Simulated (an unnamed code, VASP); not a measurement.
**Cross-check of Li between VASP and the unnamed code**

Wanted: the spread between two codes on one cell, functional and k mesh. The cell is taken from a series of runs on this material, whose earlier steps may have relaxed, scaled, displaced or heated it; both programs get it as it stands.

Main program and level: unnamed code; plane waves, with VASP 6.6.1 beside it; PBE.

## (1) Starting point

The cell holds 3 atoms: 3 Li. Cell: a = 2.975 Å, b = 2.975 Å, c = 32.436 Å, α = 90.0°, β = 90.0°, γ = 90.0°. Vacuum lies along c.

Coordinates:

```xyz
3
Lattice="2.9750 0.0000 0.0000 0.0000 2.9750 0.0000 0.0000 0.0000 32.4360" Properties=species:S:1:pos:R:3
Li    0.0000    0.0000    6.0477
Li    1.4875    1.4875    8.2450
Li    0.0000    0.0000   10.4423
```

## (2) VASP: zone-centre phonons, PBE

Second derivatives magnify differences that forces hide, and they need a tight electronic threshold.

Lines of VASP's logs that name or quote its potential files are left out.

Input file INCAR:

```
SYSTEM = Li
PREC = Accurate
ENCUT = 750
EDIFF = 1E-08
NELM = 120
ISMEAR = 1
SIGMA = 0.15
LREAL = .FALSE.
ALGO = Normal
GGA = PE
NBANDS = 10
LORBIT = 11
LWAVE = .FALSE.
LCHARG = .FALSE.
ISIF = 2
LDIPOL = .TRUE.
IDIPOL = 3
DIPOL = 0.5 0.5 0.254
LVHAR = .TRUE.
IBRION = 8
LASPH = .TRUE.
GGA_COMPAT = .FALSE.
NELMDL = -8
KPAR = 2
```

Input file POSCAR:

```
Li
1.0
    2.9749506271      0.0000000000      0.0000000000
    0.0000000000      2.9749506271      0.0000000000
    0.0000000000      0.0000000000     32.4359833239
Li
3
Direct
    0.0000000000      0.0000000000      0.1864510301
    0.5000000000      0.5000000000      0.2541930028
    0.0000000000      0.0000000000      0.3219349755
```

Input file KPOINTS:

```
Automatic mesh
0
Gamma
12 12 1
0 0 0
```

Potentials, in the order of the species: Li_sv (PBE family, release 64).

Run with:

```bash
mpirun -np 2 vasp_std
```

Numbers of over 12 decimals in the logs are rounded to 6 here.

Output:

```text
[banner, memory and clock lines left out]
running    2 mpi-ranks, on    1 nodes
 distrk:  each k-point on    1 cores,    2 groups
 distr:  one band on    1 cores,    1 groups

 POSCAR found type information on POSCAR Li
 POSCAR found :  1 types and       3 ions
 LDA part: xc-table for (Slater+PW92), standard interpolation
 POSCAR, INCAR and KPOINTS ok, starting setup
 FFT: planning ... GRIDC
 FFT: planning ... GRID_SOFT
 FFT: planning ... GRID
 WAVECAR not read
 entering main loop
       N       E                     dE             d eps       ncg     rms          rms(c)
DAV:   1     0.238959793521E+02    0.23896E+02   -0.53387E+03   584   0.772E+02
DAV:   2     0.270049411338E+01   -0.21195E+02   -0.20141E+02   836   0.131E+02
DAV:   3    -0.481196669026E+01   -0.75125E+01   -0.74673E+01  1082   0.525E+01
DAV:   4    -0.583362752929E+01   -0.10217E+01   -0.10194E+01   822   0.289E+01
DAV:   5    -0.596688764648E+01   -0.13326E+00   -0.13321E+00   948   0.789E+00
DAV:   6    -0.596967427958E+01   -0.27866E-02   -0.27865E-02   818   0.131E+00
DAV:   7    -0.596972288201E+01   -0.48602E-04   -0.48602E-04   900   0.185E-01
DAV:   8    -0.596972418423E+01   -0.13022E-05   -0.13021E-05   954   0.283E-02    0.156E+00
DAV:   9    -0.534789406214E+01    0.62183E+00   -0.11456E+00   624   0.223E+00    0.758E-01
DAV:  10    -0.519441005774E+01    0.15348E+00   -0.47625E-01   770   0.156E+00    0.418E-01
DAV:  11    -0.517798236318E+01    0.16428E-01   -0.36305E-02   760   0.545E-01    0.174E-01
DAV:  12    -0.516161807597E+01    0.16364E-01   -0.70543E-02   756   0.566E-01    0.165E-01
DAV:  13    -0.516433395223E+01   -0.27159E-02   -0.14246E-03   790   0.163E-01    0.117E-01
DAV:  14    -0.516757262104E+01   -0.32387E-02   -0.13907E-02   712   0.336E-01    0.523E-02
[...]
DAV:  21    -0.516897102113E+01   -0.10665E-04   -0.64199E-07   684   0.226E-03    0.475E-04
DAV:  22    -0.516897169140E+01   -0.67028E-06   -0.11015E-07   852   0.822E-04    0.194E-04
DAV:  23    -0.516897416799E+01   -0.24766E-05   -0.95512E-08   712   0.641E-04    0.110E-04
DAV:  24    -0.516897459622E+01   -0.42822E-06   -0.53939E-09   668   0.235E-04    0.791E-05
DAV:  25    -0.516897498555E+01   -0.38933E-06   -0.11055E-08   572   0.206E-04    0.166E-05
DAV:  26    -0.516897500698E+01   -0.21435E-07   -0.40228E-10   638   0.950E-05    0.115E-05
DAV:  27    -0.516897503602E+01   -0.29036E-07   -0.49433E-10   520   0.522E-05    0.527E-06
DAV:  28    -0.516897503901E+01   -0.29939E-08    0.23347E-11   568   0.228E-05
   1 F= -.51689750E+01 E0= -.51685196E+01  d E =-.136643E-02
 Linear response reoptimize wavefunctions to high precision
DAV:   1    -0.516897504056E+01   -0.15499E-08    0.11864E-10   640   0.116E-05
DAV:   2    -0.516897504057E+01   -0.38654E-11    0.12338E-10   508   0.434E-06
 Linear response DOF=           4
 Linear response progress:
  Degree of freedom:   1/  4
       N       E                     dE             d eps       ncg     rms          rms(c)
RMM:   1    -0.187256293645E+00   -0.18726E+00    0.15571E+00  1148   0.163E+01
RMM:   2    -0.191451094907E+00   -0.41948E-02   -0.23933E-02  1746   0.124E+00    0.193E-02
RMM:   3    -0.191710679075E+00   -0.25958E-03   -0.34437E-03  2035   0.447E-01    0.109E-02
RMM:   4    -0.191699956776E+00    0.10722E-04   -0.49583E-04  2139   0.197E-01    0.377E-03
RMM:   5    -0.191711856823E+00   -0.11900E-04   -0.12690E-04  2171   0.942E-02    0.257E-03
RMM:   6    -0.191719528462E+00   -0.76716E-05   -0.28573E-05  2298   0.467E-02    0.229E-03
RMM:   7    -0.191745433525E+00   -0.25905E-04   -0.22181E-06  2112   0.117E-02    0.666E-04
RMM:   8    -0.191757672443E+00   -0.12239E-04   -0.14607E-06  2217   0.504E-03    0.246E-04
RMM:   9    -0.191755764590E+00    0.19079E-05    0.75412E-06  2281   0.241E-03    0.161E-04
RMM:  10    -0.191758103622E+00   -0.23390E-05    0.74497E-06  2438   0.122E-03    0.570E-05
RMM:  11    -0.191759501426E+00   -0.13978E-05    0.10708E-05  2318   0.736E-04    0.397E-05
RMM:  12    -0.191759049281E+00    0.45214E-06    0.11248E-05  2336   0.497E-04    0.104E-05
RMM:  13    -0.191758939885E+00    0.10940E-06    0.11392E-05  2455   0.348E-04    0.497E-06
RMM:  14    -0.191758962892E+00   -0.23007E-07    0.10530E-05  2475   0.264E-04    0.460E-06
[...]
RMM:  30    -0.191759109638E+00   -0.16455E-08    0.62071E-06  1619   0.125E-04    0.419E-06
RMM:  31    -0.191759110753E+00   -0.11151E-08    0.59886E-06  1584   0.124E-04    0.453E-06
RMM:  32    -0.191759111506E+00   -0.75269E-09    0.57538E-06  1548   0.123E-04    0.491E-06
RMM:  33    -0.191759112182E+00   -0.67616E-09    0.55040E-06  1565   0.122E-04    0.527E-06
RMM:  34    -0.191759112781E+00   -0.59963E-09    0.52338E-06  1498   0.121E-04    0.564E-06
RMM:  35    -0.191759113516E+00   -0.73432E-09    0.49423E-06  1515   0.120E-04    0.600E-06
RMM:  36    -0.191759114124E+00   -0.60793E-09    0.46256E-06  1454   0.119E-04    0.637E-06
RMM:  37    -0.191759114763E+00   -0.63933E-09    0.42822E-06  1453   0.118E-04    0.673E-06
 first order change of Fermi-energy  -0.51403E-03
 force on displaced ion       1 direction 1 :  -0.311   0.000  -0.001
 Linear response progress:
  Degree of freedom:   2/  4
       N       E                     dE             d eps       ncg     rms          rms(c)
RMM:   1    -0.199867849258E+00   -0.19987E+00    0.21670E-01   734   0.135E+01
RMM:   2    -0.202299242446E+00   -0.24314E-02   -0.18790E-02  1127   0.129E+00    0.175E-01
RMM:   3    -0.222848248747E+00   -0.20549E-01   -0.19723E-02  1251   0.732E-01    0.380E-01
RMM:   4    -0.197624795240E+00    0.25223E-01   -0.34137E-03  1223   0.366E-01    0.227E-02
RMM:   5    -0.197592456696E+00    0.32339E-04   -0.25501E-04  1250   0.103E-01    0.190E-02
RMM:   6    -0.197610515874E+00   -0.18059E-04   -0.62168E-05  1354   0.360E-02    0.109E-02
RMM:   7    -0.197643220663E+00   -0.32705E-04    0.17551E-06  1351   0.175E-02    0.346E-03
RMM:   8    -0.197655789806E+00   -0.12569E-04    0.86147E-06  1449   0.786E-03    0.254E-03
RMM:   9    -0.197682101376E+00   -0.26312E-04   -0.87094E-06  1312   0.660E-03    0.172E-03
RMM:  10    -0.197681720599E+00    0.38078E-06   -0.64885E-07  1352   0.309E-03    0.882E-04
RMM:  11    -0.197681358219E+00    0.36238E-06    0.23432E-07  1355   0.249E-03    0.560E-04
RMM:  12    -0.197682588277E+00   -0.12301E-05    0.12327E-06  1451   0.148E-03    0.394E-04
RMM:  13    -0.197684089396E+00   -0.15011E-05    0.23121E-06  1433   0.113E-03    0.303E-04
RMM:  14    -0.197684993385E+00   -0.90399E-06    0.34213E-06  1431   0.717E-04    0.249E-04
[...]
RMM:  20    -0.197684833132E+00    0.22865E-07    0.49468E-07  1465   0.108E-04    0.606E-06
RMM:  21    -0.197684845512E+00   -0.12380E-07    0.34721E-07  1430   0.875E-05    0.222E-06
RMM:  22    -0.197684852881E+00   -0.73693E-08    0.27925E-07  1482   0.712E-05    0.144E-06
RMM:  23    -0.197684861210E+00   -0.83290E-08    0.20289E-07  1424   0.601E-05    0.111E-06
RMM:  24    -0.197684874391E+00   -0.13180E-07    0.15645E-07  1406   0.548E-05    0.543E-07
RMM:  25    -0.197684876708E+00   -0.23175E-08    0.13180E-07  1300   0.500E-05    0.748E-07
RMM:  26    -0.197684879419E+00   -0.27106E-08    0.10314E-07  1314   0.470E-05    0.776E-07
RMM:  27    -0.197684881341E+00   -0.19222E-08    0.89526E-08  1231   0.444E-05    0.911E-07
 first order change of Fermi-energy   0.21679E+00
 force on displaced ion       1 direction 3 :   0.000   0.000  -0.822
 Linear response progress:
  Degree of freedom:   3/  4
       N       E                     dE             d eps       ncg     rms          rms(c)
RMM:   1    -0.186752678060E+00   -0.18675E+00    0.14458E+00  1352   0.123E+01
RMM:   2    -0.190251713126E+00   -0.34990E-02   -0.22877E-02  1819   0.905E-01    0.229E-02
RMM:   3    -0.190595433663E+00   -0.34372E-03   -0.33864E-03  1945   0.317E-01    0.117E-02
[... 3 lines left out ...]
RMM:   7    -0.190660259657E+00   -0.27119E-04   -0.37334E-06  2093   0.524E-03    0.183E-04
RMM:   8    -0.190664555167E+00   -0.42955E-05   -0.56542E-06  2247   0.176E-03    0.771E-05
RMM:   9    -0.190663485047E+00    0.10701E-05   -0.15300E-07  2305   0.810E-04    0.386E-05
RMM:  10    -0.190663670788E+00   -0.18574E-06   -0.12156E-06  2370   0.474E-04    0.351E-05
RMM:  11    -0.190663810766E+00   -0.13998E-06   -0.67451E-07  2225   0.292E-04    0.292E-05
RMM:  12    -0.190663946030E+00   -0.13526E-06   -0.17240E-06  2118   0.218E-04    0.125E-05
RMM:  13    -0.190664231285E+00   -0.28526E-06   -0.65527E-07  2056   0.178E-04    0.146E-05
RMM:  14    -0.190664057142E+00    0.17414E-06   -0.11834E-06  2157   0.118E-04    0.490E-06
RMM:  15    -0.190663915659E+00    0.14148E-06   -0.92738E-07  2155   0.946E-05    0.646E-06
RMM:  16    -0.190663953177E+00   -0.37518E-07   -0.95028E-07  2296   0.712E-05    0.529E-06
RMM:  17    -0.190664012981E+00   -0.59804E-07   -0.10550E-06  2162   0.619E-05    0.299E-06
RMM:  18    -0.190664012293E+00    0.68741E-09   -0.10519E-06  2075   0.537E-05    0.334E-06
RMM:  19    -0.190664044243E+00   -0.31950E-07   -0.99241E-07  2104   0.504E-05    0.205E-06
RMM:  20    -0.190664041947E+00    0.22964E-08   -0.94220E-07  1813   0.451E-05    0.218E-06
RMM:  21    -0.190664046440E+00   -0.44932E-08   -0.87737E-07  1756   0.423E-05    0.223E-06
RMM:  22    -0.190664051743E+00   -0.53036E-08   -0.82762E-07  1689   0.399E-05    0.234E-06
 first order change of Fermi-energy   0.67446E-04
 force on displaced ion       2 direction 1 :  -0.695   0.000   0.000
 Linear response progress:
  Degree of freedom:   4/  4
       N       E                     dE             d eps       ncg     rms          rms(c)
RMM:   1    -0.200608453305E+00   -0.20061E+00    0.19892E+00   966   0.145E+01
RMM:   2    -0.201551844394E+00   -0.94339E-03   -0.70048E-02  1201   0.127E+00    0.137E-01
RMM:   3    -0.200592877824E+00    0.95897E-03    0.74370E-02  1346   0.675E-01    0.311E-01
RMM:   4    -0.193408732698E+00    0.71841E-02   -0.23674E-03  1079   0.345E-01    0.271E-02
RMM:   5    -0.193384873630E+00    0.23859E-04   -0.95523E-04  1149   0.149E-01    0.120E-02
RMM:   6    -0.193375877999E+00    0.89956E-05   -0.49270E-04  1307   0.909E-02    0.633E-03
RMM:   7    -0.193374504208E+00    0.13738E-05   -0.29158E-04  1355   0.484E-02    0.328E-03
RMM:   8    -0.193387437506E+00   -0.12933E-04   -0.21798E-04  1351   0.349E-02    0.169E-03
RMM:   9    -0.193401333945E+00   -0.13896E-04   -0.15876E-04  1437   0.287E-02    0.842E-04
RMM:  10    -0.193399139108E+00    0.21948E-05   -0.11987E-04  1425   0.259E-02    0.475E-04
RMM:  11    -0.193391969342E+00    0.71698E-05   -0.89885E-05  1460   0.233E-02    0.414E-04
RMM:  12    -0.193391805615E+00    0.16373E-06   -0.65393E-05  1445   0.213E-02    0.200E-04
RMM:  13    -0.193392801524E+00   -0.99591E-06   -0.49664E-05  1505   0.195E-02    0.745E-05
RMM:  14    -0.193392343109E+00    0.45841E-06   -0.35303E-05  1491   0.182E-02    0.671E-05
RMM:  15    -0.193392347235E+00   -0.41259E-08   -0.26567E-05  1448   0.172E-02    0.891E-05
RMM:  16    -0.193391832236E+00    0.51500E-06   -0.16779E-05  1517   0.162E-02    0.746E-05
RMM:  17    -0.193391681632E+00    0.15060E-06   -0.92572E-06  1544   0.154E-02    0.935E-05
RMM:  18    -0.193391383370E+00    0.29826E-06   -0.26914E-06  1497   0.147E-02    0.113E-04
RMM:  19    -0.193391478432E+00   -0.95062E-07    0.20184E-06  1484   0.141E-02    0.105E-04
RMM:  20    -0.193391786076E+00   -0.30764E-06    0.56631E-06  1450   0.137E-02    0.984E-05
 first order change of Fermi-energy   0.34844E-01
 force on displaced ion       2 direction 3 :   0.000   0.000  -1.518
 Linear response finished
```

Parts of OUTCAR (step 2):

```text
ion  position               nearest neighbor table
   1  0.000  0.000  0.186-
   2  0.500  0.500  0.254-
   3  0.000  0.000  0.322-

  LATTYP: Found a simple tetragonal cell.
 ALAT       =     2.9749506271
 C/A-ratio  =    10.9030324834

 Subroutine GETGRP returns: Found 16 space group operations
 (whereof  8 operations were pure point group operations)

The static configuration has the point symmetry C_4v.
 The point group associated with its full space group is D_4h.

 Found     28 irreducible k-points:

   k-points           NKPTS =     28   k-points in BZ     NKDIM =     28   number of bands    NBANDS=     10

   dimension x,y,z NGX =    28 NGY =   28 NGZ =  294
   dimension x,y,z NGXF=    56 NGYF=   56 NGZF=  588

   ENCUT  =  750.0 eV  55.12 Ry    7.42 a.u.   6.64  6.64 72.43*2*pi/ulx,y,z

   NELECT =       9.0000    total number of electrons

 k-points in reciprocal lattice and weights: Automatic mesh
   0.00000000  0.00000000  0.00000000       0.007
   0.08333333  0.00000000  0.00000000       0.028
   0.16666667  0.00000000  0.00000000       0.028
   0.25000000  0.00000000  0.00000000       0.028
   0.33333333  0.00000000  0.00000000       0.028
   0.41666667  0.00000000  0.00000000       0.028
   0.50000000  0.00000000  0.00000000       0.014
   0.08333333  0.08333333  0.00000000       0.028
   0.16666667  0.08333333  0.00000000       0.056
[...]
0.50000000  0.41666667  0.00000000       0.028
   0.50000000  0.50000000  0.00000000       0.007

 dipolmoment           0.000000      0.000000     -0.000000 electrons x Angstroem

 average (electrostatic) potential at core
       1 -68.4377       2 -67.8522       3 -68.4377

  Total       -0.0476052     -0.0476052     -0.0502323      0.0000000      0.0000000      0.0000000
  in kB       -0.2656920     -0.2656920     -0.2803540      0.0000000      0.0000000      0.0000000
  external PRESSURE =      -0.2705794 kB  Pullay stress =       0.0000000 kB

  energy-cutoff  :      750.00
  volume of cell :      287.07
      direct lattice vectors                 reciprocal lattice vectors
     2.974950627  0.000000000  0.000000000     0.336140032  0.000000000  0.000000000
     0.000000000  2.974950627  0.000000000     0.000000000  0.336140032  0.000000000
     0.000000000  0.000000000 32.435983324     0.000000000  0.000000000  0.030829958

 POSITION                                       TOTAL-FORCE (eV/Angst)
 -----------------------------------------------------------------------------------
      0.00000      0.00000      6.04772        -0.000000      0.000000      0.000435
      1.48748      1.48748      8.24500         0.000000      0.000000      0.000000
      0.00000      0.00000     10.44228        -0.000000      0.000000     -0.000435
 -----------------------------------------------------------------------------------
    total drift:                                0.000000      0.000000     -0.000006

 Eigenvectors and eigenvalues of the dynamical matrix
 ----------------------------------------------------

   1 f  =    9.199425 THz    57.801689 2PiTHz  306.859773 cm-1    38.045746 meV
             X         Y         Z           dx          dy          dz
      0.000000  0.000000  6.047723     0.000000    0.000000   -0.432432
      1.487475  1.487475  8.245000    -0.000000   -0.000000    0.791205
      0.000000  0.000000 10.442277     0.000000    0.000000   -0.432432

   2 f  =    6.017149 THz    37.806862 2PiTHz  200.710486 cm-1    24.884918 meV
             X         Y         Z           dx          dy          dz
      0.000000  0.000000  6.047723    -0.128608    0.385856    0.000000
      1.487475  1.487475  8.245000     0.258659   -0.776045    0.000000
      0.000000  0.000000 10.442277    -0.128608    0.385856   -0.000000

   3 f  =    6.017149 THz    37.806862 2PiTHz  200.710486 cm-1    24.884918 meV
             X         Y         Z           dx          dy          dz
      0.000000  0.000000  6.047723    -0.385856   -0.128608    0.000000
      1.487475  1.487475  8.245000     0.776045    0.258659    0.000000
      0.000000  0.000000 10.442277    -0.385856   -0.128608   -0.000000

   4 f  =    5.077916 THz    31.905487 2PiTHz  169.381044 cm-1    21.000564 meV
             X         Y         Z           dx          dy          dz
      0.000000  0.000000  6.047723    -0.000000    0.000000   -0.707107
      1.487475  1.487475  8.245000     0.000000   -0.000000    0.000000
      0.000000  0.000000 10.442277     0.000000   -0.000000    0.707107

   5 f  =    3.110906 THz    19.546400 2PiTHz  103.768658 cm-1    12.865668 meV
             X         Y         Z           dx          dy          dz
      0.000000  0.000000  6.047723    -0.143754    0.692340   -0.000000
      1.487475  1.487475  8.245000    -0.000000   -0.000000   -0.000000
      0.000000  0.000000 10.442277     0.143754   -0.692340   -0.000000

   6 f  =    3.110906 THz    19.546400 2PiTHz  103.768658 cm-1    12.865668 meV
             X         Y         Z           dx          dy          dz
      0.000000  0.000000  6.047723     0.692340    0.143754    0.000000
      1.487475  1.487475  8.245000     0.000000    0.000000    0.000000
      0.000000  0.000000 10.442277    -0.692340   -0.143754   -0.000000

   7 f/i=    0.015864 THz     0.099676 2PiTHz    0.529161 cm-1     0.065608 meV
             X         Y         Z           dx          dy          dz
      0.000000  0.000000  6.047723     0.546933   -0.188252   -0.000000
      1.487475  1.487475  8.245000     0.543880   -0.187201   -0.000000
      0.000000  0.000000 10.442277     0.546933   -0.188252   -0.000000

   8 f/i=    0.015864 THz     0.099676 2PiTHz    0.529161 cm-1     0.065608 meV
             X         Y         Z           dx          dy          dz
      0.000000  0.000000  6.047723    -0.188252   -0.546933   -0.000000
      1.487475  1.487475  8.245000    -0.187201   -0.543880   -0.000000
      0.000000  0.000000 10.442277    -0.188252   -0.546933   -0.000000

   9 f/i=    0.391581 THz     2.460373 2PiTHz   13.061721 cm-1     1.619446 meV
             X         Y         Z           dx          dy          dz
      0.000000  0.000000  6.047723     0.000000   -0.000000    0.559466
      1.487475  1.487475  8.245000     0.000000   -0.000000    0.611551
      0.000000  0.000000 10.442277     0.000000   -0.000000    0.559466

 ELASTIC MODULI CONTR FROM IONIC RELAXATION (kBar)
 Direction    XX          YY          ZZ          XY          YZ          ZX
 --------------------------------------------------------------------------------
 XX          -8.6863     -8.6863    -20.1801      0.0000     -0.0000      0.0000
 YY          -8.6863     -8.6863    -20.1801      0.0000     -0.0000      0.0000
 ZZ         -20.1801    -20.1801    -46.8825      0.0000     -0.0000      0.0000
 XY           0.0000      0.0000      0.0000      0.0000      0.0000      0.0000
 YZ          -0.0000     -0.0000     -0.0000      0.0000    -10.7390      0.0000
 ZX           0.0000      0.0000      0.0000      0.0000      0.0000    -10.5961
 --------------------------------------------------------------------------------

 vacuum level on the upper side and lower side of the slab         0.905         0.905
```

This run has no spin polarisation. Its electron count is odd, so without a moment it is a metal by construction. Energies printed during the response cycles are not total energies of the cell.

## Correction: the dipole correction in a response run

The input of VASP's phonon run in step 2 combines linear response (IBRION = 8) with the dipole correction (LDIPOL). VASP doesn't warn of that, but in this version the combination can spoil the modes that move atoms along the normal. The modes show it: a free slab can be moved in any direction at no cost, so three of them must be zero, yet only two lie within 10 cm⁻¹ of zero.

The rerun leaves the dipole correction out. Changes to INCAR:

```diff
-LDIPOL = .TRUE.
-IDIPOL = 3
-DIPOL = 0.5 0.5 0.254
-LVHAR = .TRUE.
-KPAR = 2
+KPAR = 4
```

KPAR shares the k points among the ranks. The runs side by side:

| run | LDIPOL |
| --- | --- |
| first run | on |
| on the first run's build | off |
| rerun | off |
| finite displacements | on |

The modes in cm⁻¹, with imaginary ones negative and each column sorted, so that a row need not be the same vibration throughout:

| no. | first run | on the first run's build | rerun | finite displacements |
| --- | --- | --- | --- | --- |
| 1 | -13.1 | -5.7 | -1.0 | -0.2 |
| 2 | -0.5 | -0.5 | -0.6 | -0.1 |
| 3 | -0.5 | -0.5 | -0.6 | -0.1 |
| 4 | 103.8 | 103.8 | 103.6 | 103.4 |
| 5 | 103.8 | 103.8 | 103.6 | 103.4 |
| 6 | 169.4 | 169.6 | 169.6 | 169.8 |
| 7 | 200.7 | 200.7 | 200.6 | 199.3 |
| 8 | 200.7 | 200.7 | 200.6 | 199.3 |
| 9 | 306.9 | 310.4 | 303.7 | 302.7 |

Finite displacements (IBRION = 6) are an independent check, and do work with the dipole correction. Row by row, the rerun and that check differ by at most 1.3 cm⁻¹. On the first run's build of VASP, leaving the correction out isn't enough. That build's linear response has a second fault on this input, which the other build doesn't show. The first run was on 2 MPI ranks of Intel Xeon Platinum 8488C (Sapphire Rapids), shared host. The other new runs used another build of VASP 6.6.1, on 4 MPI ranks of AMD EPYC (Zen 3) in a virtual machine, shared host.

Row by row, the first run and the rerun differ most at no. 1 (-13.1 against -1.0 cm⁻¹). These values supersede the first ones. Other numbers and conclusions above still rest on the first settings, and may be off too.

(Part 1 of 2 ends here.)

[Lines on the potential files, build, host, timing and source positions are cut from VASP's logs without a mark.]

[Logs are printed without paths, hosts, clocks, repeated set-up lines and the standing remarks that a program may print on its own settings, such as how far it seeks lower states.]

[Hosts, paths, dates, database ids (printed as entryN), source tags and the programs' standing remarks are cut or masked in the printed files.]

[VASP runs that did not converge can be left out without a line of their own.]
